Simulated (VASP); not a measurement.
# Quasiparticle energies of CdTe in VASP

Aim: the quasiparticle gap of CdTe, and what it costs to get it. The cell is of the zinc-blende type, one of the forms listed for this formula, which need not be the common one. The start is a cell from a database of measured crystal structures.

Main program and level: VASP 6.6.1; PBE; plane waves and PAW (Cd_GW, Te_GW), in the first sound run; inputs show where later runs differ.

Most raw output is cut from this account.

## Step 1: The structure

Symmetry: F-43m, No. 216, cubic system. Conventional cell: a = 6.480 Å, b = 6.480 Å, c = 6.480 Å, α = 90.00°, β = 90.00°, γ = 90.00°. Cd has 4 Te at 2.81 Å nearest. Nearest to Te lie 4 Cd at 2.81 Å. Farther neighbours and most contacts between anions are not listed.

As a file:

```xyz
2
Lattice="0.0000 3.2400 3.2400 3.2400 0.0000 3.2400 3.2400 3.2400 0.0000" Properties=species:S:1:pos:R:3 pbc="T T T"
Cd    0.0000    0.0000    0.0000
Te    1.6200    1.6200    1.6200
```

## Step 2: Ground state

The orbitals come from a self-consistent PBE run with a tight EDIFF and a narrow smearing. KPOINTS_OPT adds the bands along a path, which shows whether the mesh holds the band edges.

File INCAR:

```
SYSTEM = CdTe
PREC = Accurate
ENCUT = 330
EDIFF = 1E-08
NELM = 100
ISMEAR = 0
SIGMA = 0.01
LREAL = .FALSE.
ALGO = Normal
GGA = PE
NBANDS = 15
LORBIT = 11
LWAVE = .TRUE.
LCHARG = .FALSE.
KPAR = 8
```

File POSCAR:

```
CdTe
1.0
    0.0000000000      3.2400000000      3.2400000000
    3.2400000000      0.0000000000      3.2400000000
    3.2400000000      3.2400000000      0.0000000000
Cd Te
1 1
Direct
    0.0000000000      0.0000000000      0.0000000000
    0.2500000000      0.2500000000      0.2500000000
```

File KPOINTS:

```
Automatic mesh
0
Gamma
4 4 4
0 0 0
```

File KPOINTS_OPT:

```
Line mode
12
Line-mode
Reciprocal
  0.00000000   0.00000000   0.00000000 GAMMA
  0.50000000   0.00000000   0.50000000 X

  0.50000000   0.00000000   0.50000000 X
  0.50000000   0.25000000   0.75000000 W

  0.50000000   0.25000000   0.75000000 W
  0.37500000   0.37500000   0.75000000 K

  0.37500000   0.37500000   0.75000000 K
  0.00000000   0.00000000   0.00000000 GAMMA

  0.00000000   0.00000000   0.00000000 GAMMA
  0.50000000   0.50000000   0.50000000 L

  0.50000000   0.50000000   0.50000000 L
  0.62500000   0.25000000   0.62500000 U

  0.62500000   0.25000000   0.62500000 U
  0.50000000   0.25000000   0.75000000 W

  0.50000000   0.25000000   0.75000000 W
  0.50000000   0.50000000   0.50000000 L

  0.50000000   0.50000000   0.50000000 L
  0.37500000   0.37500000   0.75000000 K

  0.62500000   0.25000000   0.62500000 U
  0.50000000   0.00000000   0.50000000 X
```

PAW data sets: Cd_GW and Te_GW (PBE family, release 64).

Launch:

```console
$ mpirun -np 8 vasp_std
```

Elapsed: 19 s, on 8 MPI ranks of AMD EPYC 7R43, shared host; peak memory 1.1 GiB; 2.3 min of CPU time.

This step gave:

- free energy (TOTEN): -4.738 eV
- Fermi energy: 3.419 eV
- pressure: 2.485 GPa
- least gap on mesh and path: 0.7525 eV
- least direct gap on mesh and path: 0.7525 eV

The highest empty bands on the path are converged less tightly, to about 0.1 eV. The electronic bands at the labelled points (eV, zero at the valence-band top; v1 is the highest filled band, c1 the lowest empty one):

| point | v4 | v3 | v2 | v1 | c1 | c2 | c3 | c4 |
| --- | --- | --- | --- | --- | --- | --- | --- | --- |
| Γ | -8.05 | 0.00 | 0.00 | 0.00 | 0.75 | 4.59 | 4.59 | 4.59 |
| 0.45 of the way | -8.04 | -2.43 | -0.96 | -0.96 | 2.90 | 3.38 | 6.20 | 6.20 |
| X | -7.55 | -4.32 | -1.87 | -1.87 | 2.59 | 2.66 | 8.82 | 9.13 |
| 0.45 of the way | -7.52 | -4.28 | -2.07 | -2.02 | 3.18 | 3.20 | 7.66 | 7.70 |
| W | -7.47 | -4.20 | -2.33 | -2.20 | 4.24 | 4.67 | 5.55 | 6.30 |
| 0.45 of the way | -7.49 | -4.21 | -2.47 | -1.89 | 3.57 | 4.54 | 6.24 | 6.77 |
| K | -7.51 | -4.22 | -2.56 | -1.55 | 2.88 | 4.51 | 7.34 | 7.46 |
| 0.45 of the way | -7.94 | -3.25 | -1.69 | -0.54 | 2.92 | 5.05 | 5.37 | 5.43 |
| Γ | -8.05 | 0.00 | 0.00 | 0.00 | 0.75 | 4.59 | 4.59 | 4.59 |
| 0.55 of the way | -8.05 | -2.99 | -0.48 | -0.48 | 1.96 | 5.18 | 5.18 | 5.59 |
| L | -7.69 | -4.44 | -0.78 | -0.78 | 1.80 | 5.19 | 5.19 | 7.06 |
| 0.45 of the way | -7.63 | -4.31 | -1.79 | -1.05 | 2.79 | 4.76 | 5.86 | 6.99 |
| U | -7.51 | -4.22 | -2.56 | -1.55 | 2.88 | 4.51 | 7.34 | 7.46 |
| 0.45 of the way | -7.49 | -4.21 | -2.50 | -1.80 | 3.38 | 4.53 | 6.45 | 6.91 |
| W | -7.47 | -4.20 | -2.33 | -2.20 | 4.24 | 4.67 | 5.55 | 6.30 |
| 0.45 of the way | -7.58 | -4.23 | -2.18 | -1.36 | 3.36 | 4.58 | 5.95 | 7.34 |
| L | -7.69 | -4.44 | -0.78 | -0.78 | 1.80 | 5.19 | 5.19 | 7.06 |
| 0.45 of the way | -7.63 | -4.31 | -1.79 | -1.05 | 2.79 | 4.76 | 5.86 | 6.99 |
| K | -7.51 | -4.22 | -2.56 | -1.55 | 2.88 | 4.51 | 7.34 | 7.46 |
| jump to U | -7.51 | -4.22 | -2.56 | -1.55 | 2.88 | 4.51 | 7.34 | 7.46 |
| 0.55 of the way | -7.53 | -4.30 | -2.12 | -1.80 | 2.68 | 3.14 | 8.17 | 8.56 |
| X | -7.55 | -4.32 | -1.87 | -1.87 | 2.59 | 2.66 | 8.82 | 9.13 |

Of the projections kept (Cd, Te), the largest for each band there, as a share of the weight inside these atoms' spheres; weight between the spheres isn't counted:

```
point       v4       v3       v2       v1       c1       c2       c3       c4
    Γ  Cd 1.00  Te 0.84  Te 0.84  Te 0.84  Cd 0.56  Cd 0.68  Cd 0.68  Cd 0.68
    X  Cd 0.86  Cd 0.53  Te 0.80  Te 0.80  Cd 0.58  Cd 0.57  Te 0.81  Te 0.54
    W  Cd 0.86  Cd 0.53  Te 0.77  Te 0.78  Te 0.58  Te 0.74  Cd 0.63  Cd 0.51
    K  Cd 0.86  Cd 0.52  Te 0.77  Te 0.80  Cd 0.57  Te 0.63  Te 0.57  Te 0.56
    Γ  Cd 1.00  Te 0.84  Te 0.84  Te 0.84  Cd 0.56  Cd 0.68  Cd 0.68  Cd 0.68
    L  Cd 0.91  Te 0.57  Te 0.81  Te 0.81  Cd 0.61  Cd 0.57  Cd 0.57  Te 0.72
```

The cell has a gap of 0.752 eV on mesh and path and a pressure of +2.5 GPa, which holds the misfit of the given cell and coordinates with this functional, and any error of cutoff, mesh and data sets. Spin-orbit coupling is left out, which can shift or reorder these edges.

## Step 3: Empty bands

ALGO = Exact makes the empty bands from the converged ground state in one step. LOPTICS writes the k-derivatives of the orbitals (WAVEDER), which give the long-wavelength limit of the screening.

File INCAR:

```
SYSTEM = CdTe
PREC = Accurate
ENCUT = 330
ISMEAR = 0
SIGMA = 0.01
LREAL = .FALSE.
GGA = PE
NBANDS = 160
ALGO = Exact
NELM = 1
LWAVE = .TRUE.
LCHARG = .FALSE.
LOPTICS = .TRUE.
NEDOS = 1000
CSHIFT = 0.1
```

POSCAR is that of step 2.

KPOINTS is that of step 2.

Launch:

```console
$ mpirun -np 8 vasp_std
```

Wall time 9.2 s (8 MPI ranks); peak memory 0.91 GiB.

The gap is read on the k-mesh alone, so it is an upper bound where the band edges lie off the mesh, and a coarse mesh can show a gap where there is none.

A gap read on the k-mesh alone can miss the band edges.

This step gave:

| Property | Result |
| --- | --- |
| gap on the k-mesh | 0.7525 eV |
| least direct gap on the k-mesh | 0.7525 eV |

WAVECAR now holds 160 bands for 18 electrons. Its independent-particle dielectric tensor has xx, yy, zz = 28.0, 28.0, 28.0 on this mesh. It isn't tested for convergence in mesh or bands and lacks local fields, and at a small direct gap a coarse mesh makes it too large, which overscreens the GW step.

## Step 4: G0W0, ENCUTGW 100, bands in the sums 160

This step: G0W0 on PBE; plane waves and PAW (Cd_GW, Te_GW) (VASP 6.6.1).

One pass of GW corrects the levels to first order, with G and W from the starting orbitals.

File INCAR:

```
SYSTEM = CdTe
PREC = Accurate
ENCUT = 330
ISMEAR = 0
SIGMA = 0.01
LREAL = .FALSE.
GGA = PE
NBANDS = 160
ALGO = EVGW0
NELMGW = 1
ENCUTGW = 100
NOMEGA = 48
PRECFOCK = Fast
NBANDSGW = 24
LWAVE = .FALSE.
LCHARG = .FALSE.
```

POSCAR is that of step 3.

KPOINTS is that of step 3.

Launch:

```console
$ mpirun -np 8 vasp_std
```

Wall time 58 s (8 MPI ranks); peak memory 1.3 GiB; 7.4 min of CPU time.

Numbers from this step:

* quasiparticle gap on the mesh: 1.469 eV
* smallest direct quasiparticle gap on the mesh: 1.469 eV
* gap of the starting orbitals on the mesh: 0.7525 eV

GW takes the gap from 0.752 to 1.469 eV. Spin-orbit coupling is left out. The value holds for 160 bands, ENCUTGW = 100 eV and this mesh, and isn't shown to be converged in them.

## Step 5: Empty bands

This step: PBE; plane waves and PAW (Cd_GW, Te_GW) (VASP 6.6.1).

The empty bands are made again, for the run that follows.

File INCAR:

```
SYSTEM = CdTe
PREC = Accurate
ENCUT = 330
ISMEAR = 0
SIGMA = 0.01
LREAL = .FALSE.
GGA = PE
NBANDS = 256
ALGO = Exact
NELM = 1
LWAVE = .TRUE.
LCHARG = .FALSE.
LOPTICS = .TRUE.
NEDOS = 1000
CSHIFT = 0.1
```

POSCAR is that of step 4.

KPOINTS is that of step 4.

Launch:

```console
$ mpirun -np 8 vasp_std
```

Run time: 9.2 s. Hardware: 8 MPI ranks; peak memory 0.92 GiB.

WAVECAR now holds 256 bands for 18 electrons.

## Step 6: G0W0, ENCUTGW 140, bands in the sums 256

This step: G0W0 on PBE; plane waves and PAW (Cd_GW, Te_GW) (VASP 6.6.1).

ENCUTGW rises to 140 eV and the bands with it, to about the number of plane waves under that cutoff.

File INCAR:

```
SYSTEM = CdTe
PREC = Accurate
ENCUT = 330
ISMEAR = 0
SIGMA = 0.01
LREAL = .FALSE.
GGA = PE
NBANDS = 256
ALGO = EVGW0
NELMGW = 1
ENCUTGW = 140
NOMEGA = 48
PRECFOCK = Fast
NBANDSGW = 24
LWAVE = .FALSE.
LCHARG = .FALSE.
```

POSCAR is that of step 5.

KPOINTS is that of step 5.

Launch:

```console
$ mpirun -np 8 vasp_std
```

Wall time 2.1 min (8 MPI ranks); peak memory 1.8 GiB; 16 min of CPU time.

The gap is now 1.472 eV, +3 meV against the GW run before. Spin-orbit coupling is left out.

## Step 7: Empty bands

This step: PBE; plane waves and PAW (Cd_GW, Te_GW) (VASP 6.6.1).

File INCAR:

```
SYSTEM = CdTe
PREC = Accurate
ENCUT = 330
ISMEAR = 0
SIGMA = 0.01
LREAL = .FALSE.
GGA = PE
NBANDS = 376
ALGO = Exact
NELM = 1
LWAVE = .TRUE.
LCHARG = .FALSE.
LOPTICS = .TRUE.
NEDOS = 1000
CSHIFT = 0.1
```

POSCAR is that of step 6.

KPOINTS is that of step 6.

Launch:

```console
$ mpirun -np 8 vasp_std
```

Elapsed: 7 s, on 8 MPI ranks; peak memory 0.93 GiB; 49 s of CPU time.

WAVECAR now holds 376 bands for 18 electrons.

## Step 8: G0W0, ENCUTGW 180, bands in the sums 376

This step: G0W0 on PBE; plane waves and PAW (Cd_GW, Te_GW) (VASP 6.6.1).

ENCUTGW rises to 180 eV and the bands with it, to about the number of plane waves under that cutoff.

File INCAR:

```
SYSTEM = CdTe
PREC = Accurate
ENCUT = 330
ISMEAR = 0
SIGMA = 0.01
LREAL = .FALSE.
GGA = PE
NBANDS = 376
ALGO = EVGW0
NELMGW = 1
ENCUTGW = 180
NOMEGA = 48
PRECFOCK = Fast
NBANDSGW = 24
LWAVE = .FALSE.
LCHARG = .FALSE.
```

POSCAR is that of step 7.

KPOINTS is that of step 7.

Launch:

```console
$ mpirun -np 8 vasp_std
```

Wall time 2.9 min (8 MPI ranks); peak memory 2.5 GiB.

The gap is now 1.476 eV, +4 meV against the GW run before. Spin-orbit coupling is left out.

## Step 9: Empty bands

This step: PBE; plane waves and PAW (Cd_GW, Te_GW) (VASP 6.6.1).

File INCAR:

```
SYSTEM = CdTe
PREC = Accurate
ENCUT = 330
ISMEAR = 0
SIGMA = 0.01
LREAL = .FALSE.
GGA = PE
NBANDS = 512
ALGO = Exact
NELM = 1
LWAVE = .TRUE.
LCHARG = .FALSE.
LOPTICS = .TRUE.
NEDOS = 1000
CSHIFT = 0.1
```

POSCAR is that of step 8.

KPOINTS is that of step 8.

Launch:

```console
$ mpirun -np 8 vasp_std
```

Wall time 7.6 s (8 MPI ranks); peak memory 0.96 GiB.

WAVECAR now holds 512 bands for 18 electrons.

## Step 10: G0W0, ENCUTGW 220, bands in the sums 512

This step: G0W0 on PBE; plane waves and PAW (Cd_GW, Te_GW) (VASP 6.6.1).

ENCUTGW rises to 220 eV and the bands with it, to about the number of plane waves under that cutoff.

File INCAR:

```
SYSTEM = CdTe
PREC = Accurate
ENCUT = 330
ISMEAR = 0
SIGMA = 0.01
LREAL = .FALSE.
GGA = PE
NBANDS = 512
ALGO = EVGW0
NELMGW = 1
ENCUTGW = 220
NOMEGA = 48
PRECFOCK = Fast
NBANDSGW = 24
LWAVE = .FALSE.
LCHARG = .FALSE.
```

POSCAR is that of step 9.

KPOINTS is that of step 9.

Launch:

```console
$ mpirun -np 8 vasp_std
```

Elapsed: 4.4 min, on 8 MPI ranks; peak memory 3.6 GiB; 35 min of CPU time.

The gap is now 1.468 eV, -8 meV against the GW run before. Spin-orbit coupling is left out.

## Step 11: G0W0, one more run

A run with a slip in its input follows, to show how it looks in the output.

Edit INCAR of step 10 so:

```diff
@@ -7,6 +7,6 @@
 GGA = PE
-NBANDS = 512
+NBANDS = 768
 ALGO = EVGW0
 NELMGW = 1
-ENCUTGW = 220
+ENCUTGW = 140
 NOMEGA = 48
```

POSCAR is that of step 10.

KPOINTS is that of step 10.

Launch:

```console
$ mpirun -np 8 vasp_std
```

Elapsed: 3.6 min, on 8 MPI ranks; peak memory 2.9 GiB; 29 min of CPU time.

The run converged, but on settings that are not sound, so its numbers are not to be trusted.

The fault in the input: band count unlike the orbitals file (NBANDS = 768). 

## Step 12: Summary

This step: GW series: G0W0 on PBE; plane waves and PAW (VASP 6.6.1).

This step runs nothing: it gathers the runs above.

This step gave:

* gap extrapolated to a complete basis: 1.468 eV
* direct gap extrapolated to a complete basis: 1.468 eV

Cost is wall time times ranks on a shared host, with the step that makes the empty bands. GW runs:

```
level  bands  ENCUTGW (eV)  NOMEGA  k mesh  starting gap (eV)  quasiparticle gap (eV)  direct gap (eV)  cost (core minutes)
 G0W0    160           100      48   4x4x4             0.7525                   1.469            1.469                 8.96
 G0W0    256           140      48   4x4x4             0.7525                   1.472            1.472                18.03
 G0W0    376           180      48   4x4x4             0.7525                   1.476            1.476                23.73
 G0W0    512           220      48   4x4x4             0.7525                   1.468            1.468                36.09
```

## Step 13: Results

```yaml
g0w0_on_pbe_512_bands_encutgw_220_ev_nomega_48_mesh_4x4x4: 0.752 → 1.468 eV
g0w0_on_pbe_160_bands_encutgw_100_ev_nomega_48_mesh_4x4x4: 0.752 → 1.469 eV
gap_at_a_complete_basis_linear_in_encutgw_minus_3_over_2: 1.47 eV
```

G0W0 gives a quasiparticle gap of 1.468 eV on the mesh, 0.72 eV over the PBE gap on the same mesh. On mesh and path the starting valence top lies at Γ and the conduction bottom at Γ, so the starting gap is direct. Both points lie on the GW mesh. The steps of the series move the gap by +3, +4, -8 meV; the last costs 1.5 times the one before. The last step lies within a tolerance of 30 meV, picked for this account, and the last two together move the gap by -4 meV. Extrapolated from the last three points to a complete basis, the gap is 1.47 eV, -0 meV from the dearest run; the last three points aren't monotonic, so this extrapolates their scatter. The three points are fitted by a line in ENCUTGW^-3/2; a bend in them isn't tested. The extrapolation removes the error of the response basis alone, at this mesh, ENCUT and data set. The orbitals give an independent-particle dielectric component as large as 28 on this mesh, so the screening is unlikely to be converged. In Cd_GW the d shell is in the valence without all the semicore s and p states of the same shell; those stay frozen in the core, and how far that moves the GW gap wasn't tested here. Spin-orbit coupling is left out; with Cd and Te in the cell it can split or shift band edges, by an amount that depends on which atoms form them and isn't tested here. Not tabulated here, as repeats of values shown or as unfit to read for their mesh, reference level or band range: eps2 curves (empty bands); eps1 curves and static values (empty bands); gaps (empty bands). The run with band count unlike the orbitals file isn't used: NBANDS no longer fits the files of the step before, so WAVEDER isn't read and the long-wavelength screening is lost. It gave 3.546 eV for the quasiparticle gap on the mesh, against 1.472 eV in the run without the slip that is nearest to it in settings (INCAR differs in NBANDS).

## A fault in the set-up: too few frequencies

The frequency grid of the run of step 8 drew no warning, which doesn't mean that it is fine enough. With NOMEGA = 48 and the range left to VASP, the grid reaches 202 eV, and near 10 eV its points lie 0.56 eV apart. Unless CSHIFT is set, fewer frequencies also mean a wider broadening of the response, and a wide broadening shifts the quasiparticle levels.

The rerun takes more frequencies, sets the end of the grid's dense part (OMEGAMAX), and fixes CSHIFT so that grid and broadening can be tested one at a time. After a fresh ground state and empty bands, the GW step runs with these changes:

```diff
-NOMEGA = 48
+NOMEGA = 768
+MAXMEM = 1400
+OMEGAMAX = 30
+CSHIFT = 0.2
```

MAXMEM only caps each rank's memory. Started by `mpirun -np 8 vasp_std`, it gives these band edges in OUTCAR:

```text
 k-point   1 :       0.0000    0.0000    0.0000
  band No.  KS-energies  QP-energies   sigma(KS)   V_xc(KS)     V^pw_x(r,r')   Z            occupation Imag(sigma)
    ...
      9       3.3469       2.6771     -12.2096     -11.2982     -13.3282       0.7349       2.0000       0.0277
     10       4.0994       4.0994      -9.6696      -9.6697      -5.7435       0.7536       0.0000      -0.0855
```

One finer run alone wouldn't show convergence, so it is part of a series:

| run | NOMEGA | OMEGAMAX (eV) | CSHIFT (eV) | spacing near 10 eV (eV) | gap (eV) | wall time |
| --- | --- | --- | --- | --- | --- | --- |
| first run | 48 | default | default | 0.56 | 1.476 | 2.9 min |
| the same again | 48 | default | default | 0.56 | 1.476 | 2.2 min |
| test | 192 | 30 | 0.4 | 0.30 | 1.519 | 2.9 min |
| test | 192 | 30 | 0.2 | 0.30 | 1.490 | 2.6 min |
| test | 384 | 30 | 0.2 | 0.15 | 1.411 | 3.8 min |
| rerun | 768 | 30 | 0.2 | 0.07 | 1.422 | 6.2 min |
| test | 768 | 30 | 0.1 | 0.07 | 1.400 | 6.2 min |

Doubling the grid from 384 to 768 points moves the gap by 11 meV. Halving the broadening from 0.4 to 0.2 eV moves it by 29 meV, and halving it again by 22 meV. That leaves about 0.06 eV of doubt from the frequency integration. The first run was on 8 MPI ranks of AMD EPYC 7R43 (Zen 3), shared host. The new runs used another build of VASP 6.6.1, on 8 MPI ranks of AMD EPYC (Zen 4) in a virtual machine, shared host.

Each of these GW runs was repeated in this way:

| run | first gap (eV) | rerun (eV) | change (eV) | NOMEGA | last doubling (eV) | wall time, on various hosts |
| --- | --- | --- | --- | --- | --- | --- |
| G0W0 on PBE, 160 bands, ENCUTGW 100 eV (step 4) | 1.469 | 1.443 | -0.026 | 48 → 384 | -0.004 | 58 s (8 ranks) → 60 s (8 ranks) |
| G0W0 on PBE, 256 bands, ENCUTGW 140 eV (step 6) | 1.472 | 1.442 | -0.031 | 48 → 1536 | +0.001 | 2.1 min (8 ranks) → 5.1 min (16 ranks) |
| G0W0 on PBE, 376 bands, ENCUTGW 180 eV (step 8) | 1.476 | 1.422 | -0.054 | 48 → 768 | +0.011 | 2.9 min (8 ranks) → 6.2 min (8 ranks) |
| G0W0 on PBE, 512 bands, ENCUTGW 220 eV (step 10) | 1.468 | 1.429 | -0.040 | 48 → 1536 | +0.006 | 4.4 min (8 ranks) → 23 min (16 ranks) |

The coarse grids put every gap too high, by 0.03 to 0.05 eV. The reruns' values replace them. Differences between these gaps change by up to 0.028 eV. Anything else that rests on VASP's first quasiparticle levels still carries the first grid's error. The reruns keep the bands, response cutoff and k mesh of the first, so they say nothing about convergence in those.

[Lines on the potential files, build, host, timing and source positions are cut from VASP's logs without a mark.]

[Logs are printed without paths, hosts, clocks, repeated set-up lines and the standing remarks that a program may print on its own settings, such as how far it seeks lower states.]

[Hosts, paths, dates, database ids (printed as entryN), source tags and the programs' standing remarks are cut or masked in the printed files.]

[Pressures printed for these runs are not shown converged in the cutoff: they can be off by several GPa and have the wrong sign.]

[In band tables of VASP the shares of atoms and orbitals are scaled to a sum of 1 inside the atoms' spheres.]
